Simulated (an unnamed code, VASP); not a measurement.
# SnSeS in two plane-wave programs, part 2 of 2

One calculation is typed for both programs; each brings its own data sets. How far apart do they land? The cell is taken from a series of runs on this material, whose earlier steps may have relaxed, scaled, displaced or heated it; both programs get it as it stands.

VASP 6.6.1 and the unnamed code.

So far: The structure; VASP: zone-centre phonons, PBEsol.

**3. The unnamed code: zone-centre phonons, PBEsol**

Level of this step: the unnamed code beside VASP: Kohn-Sham DFT, plane waves, PBEsol (unnamed code).

The unnamed code runs on its PAW soft_1 files.

The same cell, functional and mesh now go to the unnamed code, which takes its cutoff from its data sets.

Contents of input.yaml:

```yaml
crystal:
  lattice:
    - [3.9107588276, 0.0, 0.0]
    - [-1.9553794138, 3.3868164928, 0.0]
    - [0.0, 0.0, 30.0]
  atoms:
    - { symbol: Sn, position: [0.0, 0.0, 0.3339151691] }
    - { symbol: S, position: [0.3333333333, 0.6666666667, 0.3801268982] }
    - { symbol: Se, position: [0.6666666667, 0.3333333333, 0.2826245997] }
  periodic: [true, true, false]
kpoints:
  mp_grid: { grid: [9, 9, 1] }
hamiltonian:
  xc: pbesol
  pseudopotentials: { kind: paw, paw: { folder: soft_1 }, xc_functional: pbe }
scf:
  occupations: { method: fixed }
output:
  eigenvalues: true
phonons:
  method: dfpt
```

Run with:

```bash
dft run input.yaml --threads 8 --pin off --max-ram 16384MiB --backend cpu --events-out ev --progress --plain --runs-dir out
```

Numbers of over 12 decimals in the logs are rounded to 6 here.

The log of the run:

```text
Engine: dft, aarch64-unknown-linux-gnu
Pseudopotentials: kind: paw
Pseudopotential: Sn, paw, valence charge 14, recommended cutoff 420 eV (normal), soft_1/Sn.paw
Pseudopotential: S, paw, valence charge 6, recommended cutoff 420 eV (normal), soft_1/S.paw
Pseudopotential: Se, paw, valence charge 16, recommended cutoff 420 eV (normal), soft_1/Se.paw
Functional definition: PBEsol
  exchange = pbesol_x
  correlation = pbesol_c
Crystal: 3 atoms, lattice volume = 397.351 Å³
Basis set: ecut = 420 eV, 7829 PW (Γ), exchange–correlation on 54×54×432 points (8 copies of the dense FFT grid, shifted against one another)
Bands: 22, of which v1, the nominal top of the filled ones, is band 18 counted from 1 (17 counted from 0)
Symmetry: 6 space group operations
k-points: 25 of 81 (irreducible under 2 space group operations, time reversal used)
Non-local potential: Sn, projectors of the file, l = 0: 2, l = 1: 2, l = 2: 2, l = 3: 1
Non-local potential: S, projectors of the file, l = 0: 2, l = 1: 2, l = 2: 1
Non-local potential: Se, projectors of the file, l = 0: 2, l = 1: 2, l = 2: 3, l = 3: 1
PAW form: soft (Blöchl's): semilocal exchange-correlation on the pseudo side does not see the compensation charge
PAW frozen core: Sn, regenerated for the run's functional, and the local potential with it (the file was generated under x = pbe(κ = 0.804, μ = 0.219515), c = pbe(β = 0.066725))
PAW frozen core: S, regenerated for the run's functional, and the local potential with it (the file was generated under x = pbe(κ = 0.804, μ = 0.219515), c = pbe(β = 0.066725))
PAW frozen core: Se, regenerated for the run's functional, and the local potential with it (the file was generated under x = pbe(κ = 0.804, μ = 0.219515), c = pbe(β = 0.066725))
PAW one-centre angular grid: Sn, 590 points (default); XC on 64 Gauss nodes
PAW one-centre angular grid: S, 110 points (default); XC on 64 Gauss nodes
PAW one-centre angular grid: Se, 590 points (default); XC on 64 Gauss nodes
Initial density: superposition of atomic densities (neutral atoms: chi_scale 0, normalization atom)
Initial wavefunctions: pseudopotential atomic-orbital guess
Functional: x = pbesol(κ = 0.804, μ = 0.123457), c = pbesol(β = 0.046)
SCF iter   1: F=—  HF=-12260.312576 eV  |F-HF|=—  |Δ(HF+E_count)|=         —  Δρ=1.47e-2  dr2=1.43e0  ethr=3.10e-3  ⟨swp⟩=7.2  Hψ=2757  notcnv=0  defer=45
preconditioner: auto → none  [insulator: Δε(μ)=1.515 eV  Ē_g=15.111 eV  n_scr=16 (ndim 8)  ℏωp=9.5 eV  f_vac=0.773  ε∞_Penn≈1.4]
SCF iter   2: F=—  HF=-12260.015607 eV  |F-HF|=—  |Δ(HF+E_count)|=   2.97e-1  Δρ=8.36e-3  dr2=9.33e-1  ethr=3.10e-3  ⟨swp⟩=5.2  Hψ=1544  notcnv=0  defer=48
SCF iter   3: F=—  HF=-12260.100421 eV  |F-HF|=—  |Δ(HF+E_count)|=   8.48e-2  Δρ=7.37e-3  dr2=1.96e0  ethr=2.59e-3  ⟨swp⟩=5.1  Hψ=1098  notcnv=0  defer=50
SCF iter   4: F=—  HF=-12259.888846 eV  |F-HF|=—  |Δ(HF+E_count)|=   2.12e-1  Δρ=3.31e-3  dr2=6.65e-2  ethr=2.59e-3  ⟨swp⟩=3.6  Hψ=878  notcnv=0  defer=50
SCF iter   5: F=—  HF=-12259.881686 eV  |F-HF|=—  |Δ(HF+E_count)|=   7.16e-3  Δρ=1.35e-3  dr2=4.66e-3  ethr=1.85e-4  ⟨swp⟩=4.1  Hψ=996  notcnv=0  defer=50
SCF iter   6: F=—  HF=-12259.881917 eV  |F-HF|=—  |Δ(HF+E_count)|=   2.31e-4  Δρ=2.55e-4  dr2=2.10e-4  ethr=1.29e-5  ⟨swp⟩=4.0  Hψ=1154  notcnv=0  defer=50
SCF iter   7: F=—  HF=-12259.881927 eV  |F-HF|=—  |Δ(HF+E_count)|=   9.44e-6  Δρ=1.15e-4  dr2=7.19e-5  ethr=5.83e-7  ⟨swp⟩=3.0  Hψ=1179  notcnv=0  defer=50
SCF iter   8: F=—  HF=-12259.881909 eV  |F-HF|=—  |Δ(HF+E_count)|=   1.76e-5  Δρ=3.56e-5  dr2=5.93e-6  ethr=2.00e-7  ⟨swp⟩=2.9  Hψ=1204  notcnv=0  defer=50
SCF iter   9: F=—  HF=-12259.881909 eV  |F-HF|=—  |Δ(HF+E_count)|=   2.07e-7  Δρ=1.14e-5  dr2=6.78e-7  ethr=1.65e-8  ⟨swp⟩=2.9  Hψ=1056  notcnv=0  defer=50
SCF iter  10: F=—  HF=-12259.881951 eV  |F-HF|=—  |Δ(HF+E_count)|=   4.17e-5  Δρ=2.61e-6  dr2=1.71e-8  ethr=1.88e-9  ⟨swp⟩=2.9  Hψ=1127  notcnv=0  defer=50
SCF iter  11: F=—  HF=-12259.881951 eV  |F-HF|=—  |Δ(HF+E_count)|=   4.65e-9  Δρ=7.50e-7  dr2=2.87e-9  ethr=4.74e-11  ⟨swp⟩=3.0  Hψ=1161  notcnv=0  defer=50
SCF iter  12: F=-12259.881951 eV  HF=-12259.881951 eV  |F-HF|=2.91e-11  |Δ(HF+E_count)|=  6.11e-10  Δρ=1.37e-7  dr2=5.44e-11  ethr=1.00e-12  ⟨swp⟩=23.3  Hψ=6308  notcnv=0
SCF 1 converged in 12 iterations: F = -12259.881951 eV  dr2 = 5.44e-11
  greatest PAW one-centre occupation: 1.000 electrons in one spin orbital (limit 2), on the Se atom at site 2 (counted from 0), in its partial waves of l = 2
DFPT response loops at Γ: preconditioner auto → none (the input reference at scf.mixing.eps_inf says where Resta's filter doesn't serve); β = 0.50; Broyden in place of MSR1
SCF converged after 12 iterations
Free energy (F): -12259.881951 eV
Harris-Foulkes:  -12259.881951 eV  (|F-HF|=2.91e-11)
Internal energy: -12259.881951 eV  (E = F + TS)
E sigma→0 (E₀):  -12259.881951 eV
Fermi energy:    -6.639110 eV
--- Per-component energies (eV) ---
  E_band       = -983.384508
  E_kinetic    = 381.929444
  E_local      = -58286.121149  (includes V_loc(G=0)·N_el)
  E_nonlocal   = -171.227394
  E_hartree    = 28934.012830
  E_xc         = -294.879453
  E_vxc        = -250.268053  (∫ρ·V_xc dr)
  E_paw        = -6976.635912  (= ΣΔE_a)
  E_vpaw       = -525.723358  (= ΣTr[D̂ρ^β])
  E_aug_tail   = -0.000092  (compensation charges beyond the density's cutoff)
  E_ewald      = 24151.684534
  E_core_change = 1.355241  (= ΣΔE_core)
  E_smearing   = -0.000000  (= −TS)
  E_closure    = -0.000000  (closes the sum)
  Σ components = -12259.881951   (vs F -12259.881951, Δ=0.00e0)
--- Band table (eV; the first three rows and the last of 25) ---
  k-point 0: bands = [... 14 lower, -7.4639, -7.0580, -6.6898, -6.6898, -5.1814, -3.6179, -1.9540, -1.9540]
  k-point 1: bands = [... 14 lower, -7.7435, -7.2459, -7.0092, -6.6391, -4.6685, -3.0212, -2.0056, -1.6741]
  k-point 2: bands = [... 14 lower, -8.2515, -7.9971, -6.9447, -6.6595, -4.5454, -2.5501, -1.0700, -1.0597]
  k-point 24: bands = [... 14 lower, -9.4638, -8.4226, -7.4047, -6.6913, -4.3726, -1.3952, -0.6328, -0.4705]
--- Phonons (Γ-DFPT): 6 representative perturbations + reference, on 25 of 81 k-points (Σ response iterations 29) ---
  k mesh reduced under 2 symmetry operations, with k and −k counted as one. Each operation leaves every solved perturbation unchanged. A smaller set is not used because it would not reduce the number of displacements times k-points to solve
  ASR residual: 4.163e-4 → 0.000e0 eV/Å²; symmetrization residual: 1.323e-5 eV/Å²
  ASR residual per site (eV/Å²): 4.16e-4 8.03e-5 3.77e-5
  Γ frequencies (cm⁻¹): 0.00 0.00 0.00 128.82 128.82 170.13 170.13 199.69 290.73
  non-analytic LO–TO correction: not included (Born effective charges unavailable; polar crystals: no LO–TO splitting at Γ)
```

Elapsed: 26 s, on 8 threads of Arm Neoverse V2, shared host; peak memory 1.5 GiB.

The column dr2 measures how far the density is from self-consistency, as an energy; F and HF (Harris–Foulkes) agree once it is small.

**4. Differences**

Known differences besides the potentials themselves: fixed occupations in the unnamed code, narrow Gaussian smearing in VASP; the unnamed code cuts the interaction across the vacuum, VASP repeats the sheet with a dipole correction (LDIPOL); the data sets hold 36 valence electrons in the unnamed code (on its PAW soft_1 files) and 26 in VASP; the cutoff is 420 eV in the unnamed code and 500 eV in VASP; the unnamed code makes its cores anew for this functional, VASP keeps those of its PBE data sets. Total energies have different zeros and are not compared.

Compared:

```csv
quantity,unnamed code,VASP,difference
frequency 1 of the sorted lists (cm⁻¹),0.0,-46.9,+46.9
```

That frequency is where the two lists differ most. Here are all the zone-centre modes by rising frequency (cm⁻¹; imaginary ones negative). Three are rigid translations and should lie at zero:

```csv
program,modes
unnamed code,"0.0, 0.0, 0.0, 128.8, 128.8, 170.1, 170.1, 199.7, 290.7"
VASP,"-46.9, -0.4, -0.4, 129.3, 129.3, 169.0, 169.0, 195.6, 300.9"
```

Not compared: the zone-centre modes one by one (VASP has an acoustic mode far from zero). Where the cell holds vacuum, a pressure given here is an average over it and none of the material.

**5. What came out**

```json
{"difference in frequency 1 of the sorted lists (zone-centre phonons, PBEsol)": "47 cm⁻¹"}
```

In words: The difference in frequency 1 of the sorted lists is 47 cm⁻¹ (zone-centre phonons, PBEsol). The data sets hold unlike numbers of valence electrons (36 in the unnamed code and 26 in VASP), so part of the differences may come from the potentials. What causes the difference of the zone-centre phonons, PBEsol pair stays open here. How closely two codes agree says nothing of how well the functional describes the real material.

**A fault in the set-up: the dipole correction in a response run**

The run discussed here is shown in an earlier part, not in this one.

The input of VASP's phonon run of SnSeS at PBEsol combines linear response (IBRION = 8) with the dipole correction (LDIPOL). VASP doesn't warn of that, but in this version the combination can spoil the modes that move atoms along the normal. The modes show it: a free slab can be moved in any direction at no cost, so three of them must be zero, yet only two lie within 10 cm⁻¹ of zero.

The rerun leaves the dipole correction out. Changes to INCAR:

```diff
-LDIPOL = .TRUE.
-IDIPOL = 3
-DIPOL = 0.5 0.5 0.332
-LVHAR = .TRUE.
-KPAR = 2
+KPAR = 4
```

KPAR shares the k points among the ranks. Before and after:

| run | LDIPOL |
| --- | --- |
| first run | on |
| rerun | off |
| finite displacements | on |

The modes in cm⁻¹, with imaginary ones negative and each column sorted, so that a row need not be the same vibration throughout:

| no. | first run | rerun | finite displacements | unnamed code, unchanged |
| --- | --- | --- | --- | --- |
| 1 | -46.9 | -0.5 | -0.3 | 0.0 |
| 2 | -0.4 | -0.4 | -0.2 | 0.0 |
| 3 | -0.4 | -0.4 | -0.2 | 0.0 |
| 4 | 129.3 | 129.3 | 129.2 | 128.8 |
| 5 | 129.3 | 129.3 | 129.2 | 128.8 |
| 6 | 169.0 | 169.0 | 168.9 | 170.1 |
| 7 | 169.0 | 169.0 | 168.9 | 170.1 |
| 8 | 195.6 | 200.1 | 200.1 | 199.7 |
| 9 | 300.9 | 291.1 | 291.6 | 290.7 |

Finite displacements (IBRION = 6) are an independent check, and do work with the dipole correction. Row by row, the rerun and that check differ by at most 0.6 cm⁻¹. Differences are taken before rounding. The first run was on 2 MPI ranks of Intel Xeon 6975P-C (Granite Rapids), shared host. The new runs used another build of VASP 6.6.1, on 4 MPI ranks of AMD EPYC (Zen 4) in a virtual machine, shared host.

Row by row, the first run and the rerun differ most at no. 1 (-46.9 against -0.5 cm⁻¹) and no. 9 (300.9 against 291.1 cm⁻¹). Row by row, the rerun and the unnamed code differ by at most 1.2 cm⁻¹. The new values replace the first ones. The other numbers above are still those of the first settings.

[Lines on the potential files, build, host, timing and source positions are cut from VASP's logs without a mark.]

[Logs are printed without paths, hosts, clocks, repeated set-up lines and the standing remarks that a program may print on its own settings, such as how far it seeks lower states.]

[Hosts, paths, dates, database ids (printed as entryN), source tags and the programs' standing remarks are cut or masked in the printed files.]

[VASP runs that did not converge can be left out without a line of their own.]
